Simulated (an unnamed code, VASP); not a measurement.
# Cross-check of ZnSe (Stilleite) between VASP and the unnamed code

Aim: how closely do two programs agree when they are given the same cell, functional and k mesh? The cell is taken from a series of runs on this material, whose earlier steps may have relaxed, scaled, displaced or heated it; both programs get it as it stands.

Main program and level: unnamed code; plane waves, with VASP 6.6.1 beside it; zone-centre phonons at LDA.

## 1. Starting point

It takes space group F-43m (No. 216, cubic). The conventional cell has a = 5.696 Å, b = 5.696 Å, c = 5.696 Å, α = 90.00°, β = 90.00°, γ = 90.00°. Zn has 4 Se at 2.47 Å nearest. Nearest to Se lie 4 Zn at 2.47 Å. Farther neighbours and most contacts between anions are not listed.

## 2. VASP: zone-centre phonons, LDA

Second derivatives magnify differences that forces hide, and they need a tight electronic threshold.

Lines of VASP's logs that name or quote its potential files are left out.

INCAR reads:

```
SYSTEM = ZnSe
PREC = Accurate
ENCUT = 500
EDIFF = 1E-08
NELM = 120
ISMEAR = 0
SIGMA = 0.01
LREAL = .FALSE.
ALGO = Normal
GGA = CA
NBANDS = 15
LORBIT = 11
LWAVE = .FALSE.
LCHARG = .FALSE.
ISIF = 2
IBRION = 8
LEPSILON = .TRUE.
LASPH = .TRUE.
GGA_COMPAT = .FALSE.
EFERMI = MIDGAP
KPAR = 2
```

POSCAR reads:

```
ZnSe
1.0
    0.0000000000      2.8478987395      2.8478987395
    2.8478987395      0.0000000000      2.8478987395
    2.8478987395      2.8478987395      0.0000000000
Zn Se
1 1
Direct
    0.0000000000      0.0000000000      0.0000000000
    0.7500000000      0.7500000000      0.7500000000
```

KPOINTS reads:

```
Automatic mesh
0
Gamma
9 9 9
0 0 0
```

The projector-augmented-wave data sets are Zn and Se (LDA family, release 64).

The run is started by

```console
$ mpirun -np 2 vasp_std
```

Numbers of over 12 decimals in the logs are rounded to 6 here.

The program printed:

```text
[banner, memory and clock lines left out]
running    2 mpi-ranks, on    1 nodes
 distrk:  each k-point on    1 cores,    2 groups
 distr:  one band on    1 cores,    1 groups

 POSCAR found type information on POSCAR ZnSe
 POSCAR found :  2 types and       2 ions
 LDA part: xc-table for (Slater(with rela. corr.)+CA(PZ))
 , standard interpolation
 POSCAR, INCAR and KPOINTS ok, starting setup
 FFT: planning ... GRIDC
 FFT: planning ... GRID_SOFT
 FFT: planning ... GRID
 WAVECAR not read
 entering main loop
       N       E                     dE             d eps       ncg     rms          rms(c)
DAV:   1     0.846432730581E+02    0.84643E+02   -0.88114E+03  1050   0.133E+03
DAV:   2    -0.218914672080E+01   -0.86832E+02   -0.82313E+02  1204   0.256E+02
DAV:   3    -0.759661728624E+01   -0.54075E+01   -0.53884E+01  1260   0.637E+01
DAV:   4    -0.764171982870E+01   -0.45103E-01   -0.45098E-01  1295   0.617E+00
DAV:   5    -0.764196106424E+01   -0.24124E-03   -0.24123E-03  1302   0.415E-01    0.465E+00
DAV:   6    -0.736474545058E+01    0.27722E+00   -0.58782E-01  1486   0.258E+01    0.356E+00
DAV:   7    -0.734077444578E+01    0.23971E-01   -0.14971E-01  1190   0.386E+00    0.148E+00
DAV:   8    -0.733655327901E+01    0.42212E-02   -0.32133E-03  1571   0.690E-01    0.396E-01
DAV:   9    -0.733602205440E+01    0.53122E-03   -0.87948E-04  1239   0.247E-01    0.605E-02
DAV:  10    -0.733603784903E+01   -0.15795E-04   -0.81923E-05  1281   0.935E-02    0.151E-02
DAV:  11    -0.733603490152E+01    0.29475E-05   -0.84144E-06  1589   0.527E-02    0.353E-03
DAV:  12    -0.733603500116E+01   -0.99640E-07   -0.16349E-06  1218   0.908E-03    0.157E-03
DAV:  13    -0.733603500410E+01   -0.29343E-08   -0.62299E-08  1289   0.312E-03
   1 F= -.73360350E+01 E0= -.73360350E+01  d E =0.000000E+00
 Linear response reoptimize wavefunctions to high precision
DAV:   1    -0.733603500465E+01   -0.55115E-09   -0.54464E-09  1330   0.567E-04
DAV:   2    -0.733603500465E+01   -0.50022E-11   -0.45659E-11   679   0.530E-05
 Linear response G [H, r] |phi>, progress :
  Direction:   1
       N       E                     dE             d eps       ncg     rms
RMM:   1    -0.529575162794E+02   -0.52958E+02    0.15997E+02  1737   0.672E+01
RMM:   2    -0.549656963406E+02   -0.20082E+01   -0.92188E+00  1793   0.219E+01
RMM:   3    -0.551004970892E+02   -0.13480E+00   -0.28791E-01  1857   0.456E+00
RMM:   4    -0.551155468073E+02   -0.15050E-01   -0.57602E-03  1973   0.920E-01
RMM:   5    -0.551167313527E+02   -0.11845E-02    0.55607E-03  1979   0.240E-01
RMM:   6    -0.551172550987E+02   -0.52375E-03    0.25977E-03  2022   0.685E-02
RMM:   7    -0.551174235657E+02   -0.16847E-03    0.11479E-03  2003   0.218E-02
RMM:   8    -0.551174967989E+02   -0.73233E-04    0.45182E-04  1742   0.731E-03
RMM:   9    -0.551175244627E+02   -0.27664E-04    0.17911E-04  1546   0.259E-03
RMM:  10    -0.551175352494E+02   -0.10787E-04    0.71986E-05  1441   0.101E-03
RMM:  11    -0.551175395696E+02   -0.43203E-05    0.28845E-05  1274   0.415E-04
RMM:  12    -0.551175411560E+02   -0.15863E-05    0.12999E-05  1136   0.219E-04
RMM:  13    -0.551175418537E+02   -0.69775E-06    0.59905E-06  1027   0.147E-04
RMM:  14    -0.551175420893E+02   -0.23559E-06    0.36308E-06   936   0.119E-04
RMM:  15    -0.551175422183E+02   -0.12903E-06    0.22616E-06   839   0.114E-04
RMM:  16    -0.551175422300E+02   -0.11666E-07    0.20272E-06   783   0.107E-04
RMM:  17    -0.551175422828E+02   -0.52802E-07    0.12783E-06   724   0.110E-04
 Linear response G [H, r] |phi>, progress :
  Direction:   2
       N       E                     dE             d eps       ncg     rms
RMM:   1    -0.541134583277E+02   -0.54113E+02    0.12958E+02  1730   0.655E+01
RMM:   2    -0.568801962885E+02   -0.27667E+01   -0.83111E+00  1776   0.205E+01
RMM:   3    -0.569671758304E+02   -0.86980E-01   -0.21738E-01  1861   0.412E+00
RMM:   4    -0.569798519787E+02   -0.12676E-01   -0.30986E-03  1973   0.841E-01
RMM:   5    -0.569810433212E+02   -0.11913E-02    0.55876E-03  1959   0.222E-01
RMM:   6    -0.569815457768E+02   -0.50246E-03    0.26296E-03  2017   0.635E-02
RMM:   7    -0.569817138822E+02   -0.16811E-03    0.11463E-03  1975   0.205E-02
RMM:   8    -0.569817868827E+02   -0.73001E-04    0.45029E-04  1725   0.707E-03
RMM:   9    -0.569818144967E+02   -0.27614E-04    0.17795E-04  1528   0.255E-03
RMM:  10    -0.569818252497E+02   -0.10753E-04    0.71156E-05  1434   0.999E-04
RMM:  11    -0.569818295627E+02   -0.43130E-05    0.28091E-05  1253   0.420E-04
RMM:  12    -0.569818311496E+02   -0.15869E-05    0.12258E-05  1105   0.220E-04
RMM:  13    -0.569818318384E+02   -0.68875E-06    0.53504E-06   986   0.147E-04
RMM:  14    -0.569818320762E+02   -0.23787E-06    0.30198E-06   920   0.118E-04
RMM:  15    -0.569818321907E+02   -0.11449E-06    0.18372E-06   832   0.111E-04
RMM:  16    -0.569818321413E+02    0.49444E-07    0.24067E-06   785   0.104E-04
[...]
RMM:  10    -0.442516437513E+02   -0.36998E-07   -0.14300E-07  1408   0.742E-04
RMM:  11    -0.442516437465E+02    0.48545E-08   -0.28879E-08  1222   0.336E-04
 Linear response to external field (no local field effect), progress :
  Direction:   1
       N       E                     dE             d eps       ncg     rms          rms(c)
RMM:   1    -0.101720268665E+01   -0.10172E+01   -0.45157E+00  1526   0.377E+00
[...]
RMM:   1    -0.871657414965E+00   -0.87166E+00   -0.38101E+00  5370   0.359E+00
RMM:   2    -0.101216569589E+01   -0.14051E+00   -0.16535E-02  6558   0.701E-01    0.147E+00
RMM:   3    -0.970870169651E+00    0.41296E-01   -0.25433E-02  6383   0.859E-01    0.791E-01
RMM:   4    -0.987489915511E+00   -0.16620E-01   -0.30019E-02  6570   0.897E-01    0.144E-01
RMM:   5    -0.996076013868E+00   -0.85861E-02   -0.11780E-03  6626   0.192E-01    0.309E-02
RMM:   6    -0.997056958197E+00   -0.98094E-03   -0.30611E-05  6324   0.444E-02    0.152E-02
RMM:   7    -0.997314351566E+00   -0.25739E-03    0.38171E-06  6643   0.130E-02    0.140E-03
RMM:   8    -0.997330732957E+00   -0.16381E-04    0.11212E-07  6391   0.272E-03    0.951E-04
RMM:   9    -0.997330600142E+00    0.13282E-06    0.22034E-07  6818   0.934E-04    0.805E-05
RMM:  10    -0.997332995228E+00   -0.23951E-05   -0.30402E-08  5344   0.234E-04    0.308E-05
RMM:  11    -0.997333350489E+00   -0.35526E-06    0.17403E-07  4643   0.108E-04    0.811E-06
 change of polarisation eV/A/(eV/A) component  1 :     1.892     0.462     0.226
 dielectric tensor                  component  1 :     8.409     1.810     0.887
 Linear response to external field, progress :
  Direction:   2
       N       E                     dE             d eps       ncg     rms          rms(c)
RMM:   1    -0.871336295591E+00   -0.87134E+00   -0.38069E+00  5371   0.359E+00
RMM:   2    -0.101223299092E+01   -0.14090E+00   -0.16939E-02  6561   0.702E-01    0.147E+00
RMM:   3    -0.970870638051E+00    0.41362E-01   -0.25440E-02  6383   0.860E-01    0.791E-01
RMM:   4    -0.987505675260E+00   -0.16635E-01   -0.30000E-02  6564   0.898E-01    0.144E-01
RMM:   5    -0.996082834822E+00   -0.85772E-02   -0.11746E-03  6623   0.192E-01    0.310E-02
RMM:   6    -0.997063900199E+00   -0.98107E-03   -0.21752E-05  6323   0.446E-02    0.152E-02
RMM:   7    -0.997321721014E+00   -0.25782E-03    0.59169E-06  6638   0.131E-02    0.141E-03
RMM:   8    -0.997338699735E+00   -0.16979E-04    0.11058E-06  6396   0.275E-03    0.954E-04
RMM:   9    -0.997338578937E+00    0.12080E-06    0.41673E-07  6822   0.931E-04    0.809E-05
RMM:  10    -0.997341058035E+00   -0.24791E-05    0.76223E-08  5352   0.233E-04    0.305E-05
RMM:  11    -0.997341400983E+00   -0.34295E-06    0.19841E-07  4669   0.107E-04    0.795E-06
 change of polarisation eV/A/(eV/A) component  2 :     0.442     1.892     0.179
 dielectric tensor                  component  2 :     1.731     8.409     0.700
 Linear response to external field, progress :
  Direction:   3
       N       E                     dE             d eps       ncg     rms          rms(c)
RMM:   1    -0.871195499334E+00   -0.87120E+00   -0.38055E+00  5370   0.359E+00
RMM:   2    -0.101225138882E+01   -0.14106E+00   -0.16973E-02  6559   0.701E-01    0.147E+00
RMM:   3    -0.970869535104E+00    0.41382E-01   -0.25410E-02  6383   0.860E-01    0.791E-01
RMM:   4    -0.987490280352E+00   -0.16621E-01   -0.29972E-02  6566   0.898E-01    0.144E-01
RMM:   5    -0.996068866974E+00   -0.85786E-02   -0.11675E-03  6625   0.192E-01    0.309E-02
RMM:   6    -0.997053406592E+00   -0.98454E-03   -0.23087E-05  6325   0.447E-02    0.152E-02
RMM:   7    -0.997309221501E+00   -0.25581E-03    0.55046E-06  6637   0.131E-02    0.141E-03
RMM:   8    -0.997326286557E+00   -0.17065E-04    0.10956E-06  6394   0.275E-03    0.951E-04
RMM:   9    -0.997326199904E+00    0.86653E-07    0.40819E-07  6808   0.944E-04    0.800E-05
RMM:  10    -0.997328642517E+00   -0.24426E-05    0.76540E-08  5375   0.234E-04    0.306E-05
RMM:  11    -0.997328987376E+00   -0.34486E-06    0.20993E-07  4646   0.108E-04    0.789E-06
 change of polarisation eV/A/(eV/A) component  3 :     0.352     0.337     1.892
 dielectric tensor                  component  3 :     1.378     1.319     8.409
 Linear response DOF=           2
 Linear response progress:
  Degree of freedom:   1/  2
       N       E                     dE             d eps       ncg     rms          rms(c)
RMM:   1    -0.212962040148E+00   -0.21296E+00   -0.15857E-02  5242   0.200E+00
RMM:   2    -0.211395465754E+00    0.15666E-02   -0.22583E-03  5948   0.347E-01    0.811E-02
RMM:   3    -0.211120762034E+00    0.27470E-03   -0.42314E-05  6692   0.433E-02    0.488E-02
RMM:   4    -0.210770878620E+00    0.34988E-03   -0.15249E-05  6839   0.268E-02    0.249E-03
RMM:   5    -0.210787180496E+00   -0.16302E-04   -0.19936E-06  7219   0.524E-03    0.593E-04
RMM:   6    -0.210783900337E+00    0.32802E-05    0.45476E-07  7310   0.981E-04    0.350E-04
RMM:   7    -0.210783878759E+00    0.21579E-07   -0.70385E-08  7165   0.296E-04    0.301E-05
RMM:   8    -0.210783599887E+00    0.27887E-06    0.68955E-08  7234   0.925E-05    0.141E-05
RMM:   9    -0.210783599517E+00    0.36968E-09   -0.61131E-09  7388   0.384E-05    0.341E-06
 first order change of Fermi-energy   0.21519E+00
 force on displaced ion       1 direction 1 :  -5.119   0.000   0.000
 Born effective charge ion    1 direction 1 :   2.084   0.000   0.000
 Linear response progress:
  Degree of freedom:   2/  2
       N       E                     dE             d eps       ncg     rms          rms(c)
RMM:   1    -0.828096212059E-01   -0.82810E-01    0.10308E-01  9018   0.168E+00
RMM:   2    -0.822834658532E-01    0.52616E-03   -0.29942E-03  5912   0.464E-01    0.111E-01
RMM:   3    -0.824220896311E-01   -0.13862E-03   -0.15086E-04  6562   0.957E-02    0.608E-02
RMM:   4    -0.826841239852E-01   -0.26203E-03   -0.50715E-05  6657   0.435E-02    0.755E-03
RMM:   5    -0.826882059665E-01   -0.40820E-05   -0.34728E-06  6688   0.811E-03    0.361E-03
RMM:   6    -0.826798888200E-01    0.83171E-05   -0.56210E-07  6654   0.211E-03    0.138E-03
RMM:   7    -0.826766490066E-01    0.32398E-05    0.58560E-08  6672   0.811E-04    0.270E-04
RMM:   8    -0.826784598903E-01   -0.18109E-05   -0.12899E-08  6901   0.268E-04    0.372E-05
RMM:   9    -0.826785692118E-01   -0.10932E-06    0.14416E-09  6829   0.841E-05    0.114E-05
RMM:  10    -0.826784605297E-01    0.10868E-06    0.16389E-09  6941   0.223E-05    0.484E-06
RMM:  11    -0.826784804999E-01   -0.19970E-07    0.24276E-09  6172   0.885E-06    0.173E-06
RMM:  12    -0.826784854280E-01   -0.49281E-08    0.84940E-10  4000   0.472E-06    0.190E-07
 first order change of Fermi-energy  -0.21495E+00
 force on displaced ion       2 direction 1 :  -5.010   0.000   0.000
 Born effective charge ion    2 direction 1 :  -2.118   0.000   0.000
 Born effective charges drift removed
 Linear response finished
```

Parts of OUTCAR (step 2):

```text
ion  position               nearest neighbor table
   1  0.000  0.000  0.000-   2 2.47   2 2.47   2 2.47   2 2.47
   2  0.750  0.750  0.750-   1 2.47   1 2.47   1 2.47   1 2.47

  LATTYP: Found a face centered cubic cell.
 ALAT       =     5.6957974790

 Subroutine GETGRP returns: Found 24 space group operations
 (whereof 24 operations were pure point group operations)

The static configuration has the point symmetry T_d .

 Found     35 irreducible k-points:

   k-points           NKPTS =     35   k-points in BZ     NKDIM =     35   number of bands    NBANDS=     15

   dimension x,y,z NGX =    30 NGY =   30 NGZ =   30
   dimension x,y,z NGXF=    60 NGYF=   60 NGZF=   60

   ENCUT  =  500.0 eV  36.75 Ry    6.06 a.u.   7.34  7.34  7.34*2*pi/ulx,y,z

   NELECT =      18.0000    total number of electrons

 k-points in reciprocal lattice and weights: Automatic mesh
   0.00000000  0.00000000  0.00000000       0.001
   0.11111111  0.00000000  0.00000000       0.011
   0.22222222  0.00000000  0.00000000       0.011
   0.33333333  0.00000000  0.00000000       0.011
   0.44444444  0.00000000  0.00000000       0.011
   0.11111111  0.11111111  0.00000000       0.008
   0.22222222  0.11111111  0.00000000       0.033
   0.33333333  0.11111111  0.00000000       0.033
   0.44444444  0.11111111  0.00000000       0.033
[...]
-0.33333333  0.44444444  0.11111111       0.033
  -0.33333333  0.44444444  0.22222222       0.033

 average (electrostatic) potential at core
       1 -38.2949       2 -62.2843

  Total       -1.1298589     -1.1298589     -1.1298589      0.0000000     -0.0000000      0.0000000
  in kB      -39.1860199    -39.1860199    -39.1860199      0.0000000     -0.0000000      0.0000000
  external PRESSURE =     -39.1860199 kB  Pullay stress =       0.0000000 kB

  energy-cutoff  :      500.00
  volume of cell :       46.20
      direct lattice vectors                 reciprocal lattice vectors
     0.000000000  2.847898740  2.847898740    -0.175568040  0.175568040  0.175568040
     2.847898740  0.000000000  2.847898740     0.175568040 -0.175568040  0.175568040
     2.847898740  2.847898740  0.000000000     0.175568040  0.175568040 -0.175568040

 POSITION                                       TOTAL-FORCE (eV/Angst)
 -----------------------------------------------------------------------------------
      0.00000      0.00000      0.00000        -0.000000     -0.000000     -0.000000
      4.27185      4.27185      4.27185         0.000000      0.000000      0.000000
 -----------------------------------------------------------------------------------
    total drift:                                0.000001      0.000001      0.000001

 MACROSCOPIC STATIC DIELECTRIC TENSOR (including local field effects in DFT)
 ------------------------------------------------------
           8.409312     0.000000     0.000000
           0.000000     8.409312     0.000000
          -0.000000    -0.000000     8.409312
 ------------------------------------------------------

 PIEZOELECTRIC TENSOR (including local field effects)  for field in x, y, z        (C/m^2)
          XX          YY          ZZ          XY          YZ          ZX
  --------------------------------------------------------------------------------
  x     0.00000     0.00000     0.00000     0.00000     0.73244     0.00000
  y     0.00000     0.00000     0.00000     0.00000    -0.00000     0.73244
  z     0.00000     0.00000     0.00000     0.73244     0.00000     0.00000

 BORN EFFECTIVE CHARGES (including local field effects) (in |e|, cummulative output)
 ---------------------------------------------------------------------------------
 ion    1
    1     2.10187     0.00000     0.00000
    2     0.00000     2.10187     0.00000
    3     0.00000     0.00000     2.10187
 ion    2
    1    -2.10187     0.00000     0.00000
    2    -0.00000    -2.10187    -0.00000
    3     0.00000     0.00000    -2.10187

 Eigenvectors and eigenvalues of the dynamical matrix
 ----------------------------------------------------

   1 f  =    5.885703 THz    36.980965 2PiTHz  196.325933 cm-1    24.341302 meV
             X         Y         Z           dx          dy          dz
      0.000000  0.000000  0.000000     0.743174    0.000000    0.000000
      4.271848  4.271848  4.271848    -0.669098    0.000000    0.000000

   2 f  =    5.885703 THz    36.980965 2PiTHz  196.325933 cm-1    24.341302 meV
             X         Y         Z           dx          dy          dz
      0.000000  0.000000  0.000000    -0.000000    0.743174    0.000000
      4.271848  4.271848  4.271848     0.000000   -0.669098    0.000000

   3 f  =    5.885703 THz    36.980965 2PiTHz  196.325933 cm-1    24.341302 meV
             X         Y         Z           dx          dy          dz
      0.000000  0.000000  0.000000     0.000000    0.000000   -0.743174
      4.271848  4.271848  4.271848     0.000000    0.000000    0.669098

   4 f/i=    0.031372 THz     0.197116 2PiTHz    1.046457 cm-1     0.129744 meV
             X         Y         Z           dx          dy          dz
      0.000000  0.000000  0.000000     0.560281   -0.148355    0.334318
      4.271848  4.271848  4.271848     0.622309   -0.164780    0.371331

   5 f/i=    0.031372 THz     0.197116 2PiTHz    1.046457 cm-1     0.129744 meV
             X         Y         Z           dx          dy          dz
      0.000000  0.000000  0.000000    -0.346634   -0.410539    0.398742
      4.271848  4.271848  4.271848    -0.385010   -0.455990    0.442887

   6 f/i=    0.031372 THz     0.197116 2PiTHz    1.046457 cm-1     0.129744 meV
             X         Y         Z           dx          dy          dz
      0.000000  0.000000  0.000000    -0.116717    0.507091    0.420629
      4.271848  4.271848  4.271848    -0.129639    0.563231    0.467197

 MACROSCOPIC STATIC DIELECTRIC TENSOR IONIC CONTRIBUTION
 ------------------------------------------------------
           3.416660     0.000000     0.000000
           0.000000     3.416660     0.000000
           0.000000     0.000000     3.416660
 ------------------------------------------------------

 ELASTIC MODULI CONTR FROM IONIC RELAXATION (kBar)
 Direction    XX          YY          ZZ          XY          YZ          ZX
 --------------------------------------------------------------------------------
 XX          -0.0000     -0.0000     -0.0000     -0.0000      0.0000      0.0000
 YY          -0.0000     -0.0000     -0.0000     -0.0000     -0.0000     -0.0000
 ZZ          -0.0000     -0.0000     -0.0000      0.0000     -0.0000      0.0000
 XY          -0.0000     -0.0000      0.0000   -104.5375      0.0000      0.0000
 YZ           0.0000     -0.0000     -0.0000      0.0000   -104.5375      0.0000
 ZX           0.0000     -0.0000      0.0000      0.0000      0.0000   -104.5375
 --------------------------------------------------------------------------------

 PIEZOELECTRIC TENSOR IONIC CONTR  for field in x, y, z        (C/m^2)
          XX          YY          ZZ          XY          YZ          ZX
  --------------------------------------------------------------------------------
  x     0.00000    -0.00000    -0.00000     0.00000    -0.56235     0.00000
  y     0.00000    -0.00000     0.00000    -0.00000    -0.00000    -0.56235
  z    -0.00000    -0.00000     0.00000    -0.56235     0.00000     0.00000
```

The dielectric response converges more slowly with the mesh than energies do, so tensor and charges may still move on a finer one.

## Rerun: too coarse a k mesh for the dielectric tensor

The dielectric tensor of VASP's phonon run in step 2 comes from a 9×9×9 mesh. It converges far more slowly with the k mesh than the energy does, because the transitions with the least energy weigh most and often lie in a small part of the zone. VASP doesn't warn of that, so only denser meshes can show it.

The rerun has a denser mesh (without the modes, to save time). Changes to INCAR:

```diff
-IBRION = 8
-KPAR = 2
+KPAR = 8
```

KPOINTS:

```
Automatic mesh
0
Gamma
27 27 27
0 0 0
```

KPAR shares the k points among the ranks. The runs of the test:

| run | k mesh | ε∞ xx | Born charge xx of the first Zn (e) | Born charge xx of the first Se (e) |
| --- | --- | --- | --- | --- |
| first run | 9×9×9 | 8.409 | 2.102 | -2.102 |
| the same again | 9×9×9 | 8.409 | 2.102 | -2.102 |
| test | 14×14×14 | 7.777 | 2.076 | -2.076 |
| test | 18×18×18 | 7.698 | 2.074 | -2.074 |
| rerun | 27×27×27 | 7.671 | 2.073 | -2.073 |

The last step of the series changes these results by at most 0.028 in ε∞ and 0.001 e, which is about how well the rerun is converged in this setting. The first run was on 2 MPI ranks of Intel Xeon Platinum 8559C (Emerald Rapids), shared host. The new runs used another build of VASP 6.6.1, on 8 MPI ranks of AMD EPYC (Zen 4) in a virtual machine, shared host.

ε∞ xx goes from 8.409 to 7.671 (-8.8 %). These values supersede the first ones. Other numbers and conclusions above still rest on the first settings, and may be off too.

(Part 1 of 2 ends here.)

[Lines on the potential files, build, host, timing and source positions are cut from VASP's logs without a mark.]

[Logs are printed without paths, hosts, clocks, repeated set-up lines and the standing remarks that a program may print on its own settings, such as how far it seeks lower states.]

[Hosts, paths, dates, database ids (printed as entryN), source tags and the programs' standing remarks are cut or masked in the printed files.]
